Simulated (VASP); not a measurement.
# TlBr (Pm-3m) in VASP: G0W0 quasiparticle levels with r2SCAN

Aim: the G0W0 quasiparticle levels of TlBr with r2SCAN.

All numbers are computed with VASP 6.6.1; they aren't measurements. Logs are shortened: lines on timing, memory, paths and dates and some standing lists are left out, and cuts for length are marked.

**1. The cell of the first run**

Symmetry: Pm-3m, No. 221, cubic system. The conventional cell has a = 3.946 Å, b = 3.946 Å, c = 3.946 Å, α = 90.00°, β = 90.00°, γ = 90.00°. Tl (site symmetry m-3m) has 8 Br at 3.42 Å and 6 Tl at 3.95 Å within 4.5 Å. Within 4.5 Å of Br (site symmetry m-3m) lie 8 Tl at 3.42 Å and 6 Br at 3.95 Å.

**2. G0W0 quasiparticle levels, r2SCAN**

POSCAR

```
TlBr
1.0
    3.9461933087      0.0000000000      0.0000000000
    0.0000000000      3.9461933087      0.0000000000
    0.0000000000      0.0000000000      3.9461933087
Tl Br
1 1
Direct
    0.0000000000      0.0000000000      0.0000000000
    0.5000000000      0.5000000000      0.5000000000
```

INCAR.step1

```
SYSTEM = TlBr
PREC = Accurate ; ENCUT = 500
EDIFF = 1E-8 ; ISMEAR = 0
SIGMA = 0.01 ; LREAL = .FALSE.
LASPH = .TRUE. ; NELM = 60
ALGO = Normal ; LWAVE = .TRUE.
LCHARG = .FALSE. ; METAGGA = R2SCAN
LMIXTAU = .TRUE.
```

INCAR.step2

```
SYSTEM = TlBr
PREC = Accurate ; ENCUT = 500
EDIFF = 1E-8 ; ISMEAR = 0
SIGMA = 0.01 ; LREAL = .FALSE.
LASPH = .TRUE. ; NELM = 1
ALGO = Exact ; LWAVE = .TRUE.
LCHARG = .FALSE. ; METAGGA = R2SCAN
LMIXTAU = .TRUE. ; NBANDS = 92
LOPTICS = .TRUE. ; ISTART = 1
```

INCAR.step3

```
SYSTEM = TlBr
PREC = Accurate ; ENCUT = 500
EDIFF = 1E-8 ; ISMEAR = 0
SIGMA = 0.01 ; LREAL = .FALSE.
LASPH = .TRUE. ; ALGO = EVGW0
LWAVE = .FALSE. ; LCHARG = .FALSE.
METAGGA = R2SCAN ; LMIXTAU = .TRUE.
NELMGW = 1 ; NBANDS = 92
ENCUTGW = 150.0 ; NOMEGA = 48
PRECFOCK = Fast ; ISTART = 1
NBANDSGW = 19
```

KPOINTS

```
Automatic mesh
0
G
  4 4 4
  0 0 0
```

Potentials or basis: VASP PAW PBE potentials, release 64 (Tl_d_GW, Br_GW).

On the command line:

```console
$ cat potpaw_PBE.64/Tl_d_GW/POTCAR potpaw_PBE.64/Br_GW/POTCAR > POTCAR
$ cp INCAR.step1 INCAR
$ mpirun -np 1 vasp_std > vasp.out
$ cp INCAR.step2 INCAR
$ mpirun -np 1 vasp_std > vasp.out
$ cp INCAR.step3 INCAR
$ mpirun -np 1 vasp_std > vasp.out
```

OUTCAR:

```text
SYSTEM = TlBr
   PREC = Accurate
   ENCUT = 500
   EDIFF = 1E-8
   ISMEAR = 0
   LREAL = .FALSE.
   LASPH = .TRUE.
   METAGGA = R2SCAN
   NELMGW = 1
   ENCUTGW = 150.0
   PRECFOCK = Fast
   ISTART = 1

 ion  position               nearest neighbor table
   1  0.000  0.000  0.000-
   2  0.500  0.500  0.500-

  LATTYP: Found a simple cubic cell.
 ALAT       =     3.9461933087

  Lattice vectors:

 A1 = (   3.9461933087,   0.0000000000,   0.0000000000)
 A2 = (   0.0000000000,   3.9461933087,   0.0000000000)
 A3 = (   0.0000000000,   0.0000000000,   3.9461933087)

Analysis of symmetry for initial positions (statically):
=====================================================================
 Subroutine PRICEL returns:
 Original cell was already a primitive cell.

 Routine SETGRP: Setting up the symmetry group for a
 simple cubic supercell.

 Subroutine GETGRP returns: Found 48 space group operations
 (whereof 48 operations were pure point group operations)
 out of a pool of 48 trial point group operations.

The static configuration has the point symmetry O_h .

Analysis of symmetry for dynamics (positions and initial velocities):
=====================================================================
 Subroutine PRICEL returns:
 Original cell was already a primitive cell.

 Routine SETGRP: Setting up the symmetry group for a
 simple cubic supercell.

 Subroutine GETGRP returns: Found 48 space group operations
 (whereof 48 operations were pure point group operations)
 out of a pool of 48 trial point group operations.

The dynamic configuration has the point symmetry O_h .

 Subroutine INISYM returns: Found 48 space group operations
 (whereof 48 operations are pure point group operations),
 and found     1 'primitive' translations

----------------------------------------------------------------------------------------

                                     Primitive cell

  volume of cell :      61.4519

  direct lattice vectors                    reciprocal lattice vectors
     3.946193309  0.000000000  0.000000000     0.253408772  0.000000000  0.000000000
     0.000000000  3.946193309  0.000000000     0.000000000  0.253408772  0.000000000
     0.000000000  0.000000000  3.946193309     0.000000000  0.000000000  0.253408772
[... 41 lines left out ...]
  0.000000  0.000000  0.000000      1.000000
  0.250000  0.000000  0.000000      6.000000
  0.500000  0.000000  0.000000      3.000000
  0.250000  0.250000  0.000000     12.000000
  0.500000  0.250000  0.000000     12.000000
  0.500000  0.500000  0.000000      3.000000
  0.250000  0.250000  0.250000      8.000000
  0.500000  0.250000  0.250000     12.000000
  0.500000  0.500000  0.250000      6.000000
  0.500000  0.500000  0.500000      1.000000
   k-points           NKPTS =     10   k-points in BZ     NKDIM =     64   number of bands    NBANDS=     92
   number of dos      NEDOS =    301   number of ions     NIONS =      2
   total plane-waves  NPLWV =  27000
   dimension x,y,z NGX =    30 NGY =   30 NGZ =   30
   dimension x,y,z NGXF=    60 NGYF=   60 NGZF=   60
   ions per type =               1   1
   NGX,Y,Z   is equivalent  to a cutoff of  12.64, 12.64, 12.64 a.u.
   NGXF,Y,Z  is equivalent  to a cutoff of  25.28, 25.28, 25.28 a.u.
 SYSTEM =  TlBr
   PREC   = accura    normal or accurate (medium, high low for compatibility)
   ISTART =      1    job   : 0-new  1-cont  2-samecut
   ICHARG =      0    charge: 1-file 2-atom 10-const
   ISPIN  =      1    spin polarized calculation?
   LNONCOLLINEAR =      F non collinear calculations
   LSORBIT =      F    spin-orbit coupling
   LASPH  =      T    aspherical Exc in radial PAW
   ENCUT  =  500.0 eV  36.75 Ry    6.06 a.u.   7.19  7.19  7.19*2*pi/ulx,y,z
   NELM   =     60;   NELMIN=  2; NELMDL=  0     # of ELM steps
   EDIFF  = 0.1E-07   stopping-criterion for ELM
   LREAL  =      F    real-space projection
   EDIFFG = 0.1E-06   stopping-criterion for IOM
   NSW    =      0    number of steps for IOM
   IBRION =     -1    ionic relax: 0-MD 1-quasi-New 2-CG
   NFREE  =      0    steps in history (QN), initial steepest desc. (CG)
   ISIF   =      0    stress and relaxation
   ISYM   =      3    0-nonsym 1-usesym 2-fastsym
   POTIM  = 0.5000    time-step for ionic-motion
   TEBEG  =    0.0;   TEEND  =   0.0 temperature during run
   PSTRESS=    0.0 pullay stress
   NELECT =      22.0000    total number of electrons
   NUPDOWN=      -1.0000    fix difference up-down
   EMIN   =  10.00;   EMAX   =-10.00  energy-range for DOS
   EFERMI =   0.00;   METHOD = LEGACY
   ISMEAR =     0;   SIGMA  =   0.01  broadening in eV -4-tet -1-fermi 0-gaus
   EFERMI_NEDOS =   21; number of points for ismear=-14 and -15
   IALGO  =     38    algorithm
   IMIX   =      4    mixing-type and parameters
     AMIX     =   0.40;   BMIX     =  1.00
     AMIX_MAG =   1.60;   BMIX_MAG =  1.00
  volume/ion in A,a.u.               =      30.73       207.35
  Fermi-wavevector in a.u.,A,eV,Ry     =   1.162440  2.196694 18.385114  1.351268
  Thomas-Fermi vector in A             =   2.299001
   LORBIT       =      0    0 simple, 1 ext, 2 COOP (PROOUT), +10 PAW based schemes
   METAGGA = R2SCAN    functional components
   LHFCALC =     T    Hartree Fock is set to
   PRECFOCK=fast      Normal, Fast or Accurate (Low or Medium for compatibility)
   ENCUT4O =  -1.0   cutoff for four orbital integrals eV
   NKREDX  =     1    reduce k-point grid by
   NKREDY  =     1    reduce k-point grid by
   NKREDZ  =     1    reduce k-point grid by
   AEXX    =    1.0000 exact exchange contribution
   HFSCREEN=    0.0000 screening length (either q_TF or 0.3 A-1)
   HFSCREENC=   0.0000 screening length for correlation (either q_TF or 0.3 A-1)
   ENCUTFOCK=  -1.0 apply spherical cutoff to Coloumb kernel
   IVDW    =     0    specifies the selected vdW correction
   LEPSILON=     F    determine dielectric tensor
   LRPA    =     F    only Hartree local field effects (RPA)
   LRPAFORCE           =     F    calculate RPA forces
   ENCUTGW             = 150.0    cutoff for response function in eV
   ENCUTGWSOFT         = 120.0    soft cutoff for Coulomb kernel in GW response function in eV
   ENCUTLF             =  -1.0    cutoff for local field effects
   NELMGW              =     1    number of iterations in solving QP/BSE equation
   NELMHF              =     1    number of iterations in the inner HF iteration
   NKREDLFX            =     1    NKREDLFY  =   1   NKREDLFZ  =   1
 non-spin polarized calculation
 Gauss-broadening in eV      SIGMA  =   0.01
  energy-cutoff  :      500.00
  volume of cell :       61.45
 maximum number of plane-waves:      1596
 NGX is ok and might be reduce to    30
  NGX = 16; NGY = 16; NGZ = 16
   NGX = 15   NGY = 15   NGZ = 15
 maximum number of plane-waves:       280

 QP shifts <psi_nk| G(iteration)W_0 |psi_nk>: iteration 1
 for sc-GW calculations column KS-energies equals QP-energies in previous step
 and V_xc(KS)=  KS-energies - (<T + V_ion + V_H > + <T+V_H+V_ion>^1  + <V_x>^1)

 k-point   1 :       0.0000    0.0000    0.0000
  band No.  KS-energies  QP-energies   sigma(KS)   V_xc(KS)     V^pw_x(r,r')   Z            occupation Imag(sigma)

      1    -127.0610    -137.6093     -28.0061     -14.7727     -34.7149       0.7971       2.0000       0.9723
      2     -13.5704     -14.4755     -15.7053     -14.5416     -21.8886       0.7778       2.0000       2.3408
      3      -9.7061     -12.1451     -19.9391     -16.9650     -23.7137       0.8201       2.0000       0.7972
      4      -9.7061     -12.1451     -19.9391     -16.9650     -23.7137       0.8201       2.0000       0.7972
      5      -9.5103     -11.9600     -20.1841     -17.2079     -23.9977       0.8231       2.0000       0.7904
      6      -9.5103     -11.9600     -20.1841     -17.2079     -23.9977       0.8231       2.0000       0.7904
[... 205 lines left out ...]
      5      -9.6575     -12.1093     -19.9487     -16.9625     -23.7740       0.8211       2.0000       0.8261
      6      -9.4563     -11.8890     -20.2331     -17.2799     -24.0084       0.8238       2.0000       0.7763
[... 11 lines left out ...]
     18      18.2559      19.3529      -7.4148      -8.6853      -3.1972       0.8634       0.0000      -0.9675
     19      18.3974      19.8253      -8.7235     -10.3700      -4.4561       0.8672       0.0000      -1.1147
```

Wall time 12 min (1 thread of Intel Xeon 8259CL, shared host); peak memory 0.73 GiB.

Results:

| Item | Value |
| --- | --- |
| Quasiparticle gap | 3.54 eV |
| Least direct quasiparticle gap | 3.54 eV |
| Band gap of the starting levels on the mesh | 2.23 eV |
| Least direct gap of the starting levels on the mesh | 2.23 eV |

Caveat: the k points lie up to 0.40 Å⁻¹ apart; screening cutoff and mesh are small and nothing is extrapolated, so the quasiparticle values aren't converged; spin-orbit coupling is left out, which moves the levels of the heavy elements.

A closer look at the VASP input:

There is a warning in the output of the VASP run above:

```
Automatic setting of frequency mesh for GW failed. Frequency mesh
properly not suitable for determining QP energies. Consider
increasing number of kpoints.
```

The frequency grid, with NOMEGA = 48 and OMEGAMAX left to VASP, is too coarse for a Kohn–Sham gap of 2.23 eV. The warning speaks of k-points, but it appears when OMEGAMAX/NOMEGA is more than about half the Kohn–Sham gap, and a denser frequency grid ends it on the same k mesh.

So the calculation was run again with these lines in the INCAR, and nothing else changed:

```
NOMEGA = 96
OMEGAMAX = 30
```

The warning no longer appears. A third run, with NOMEGA = 192, tests whether that is enough.

|  | first run | second run | third run |
| --- | --- | --- | --- |
| quasiparticle gap (eV) | 3.54 | 2.98 | 2.97 |

The coarse grid made the gap 0.56 eV wider than the second run's. Refining further moves it by only 0.01 eV, so about 2.97 eV is the value to keep from these settings. The k mesh, the bands and the response cutoff are unchanged, so this says nothing about their convergence.

All runs used VASP 6.6.1, the later ones in a build with local bug fixes that don't change this comparison. The second took 280 s on one core of an Intel Xeon 6975P-C, on a shared host.
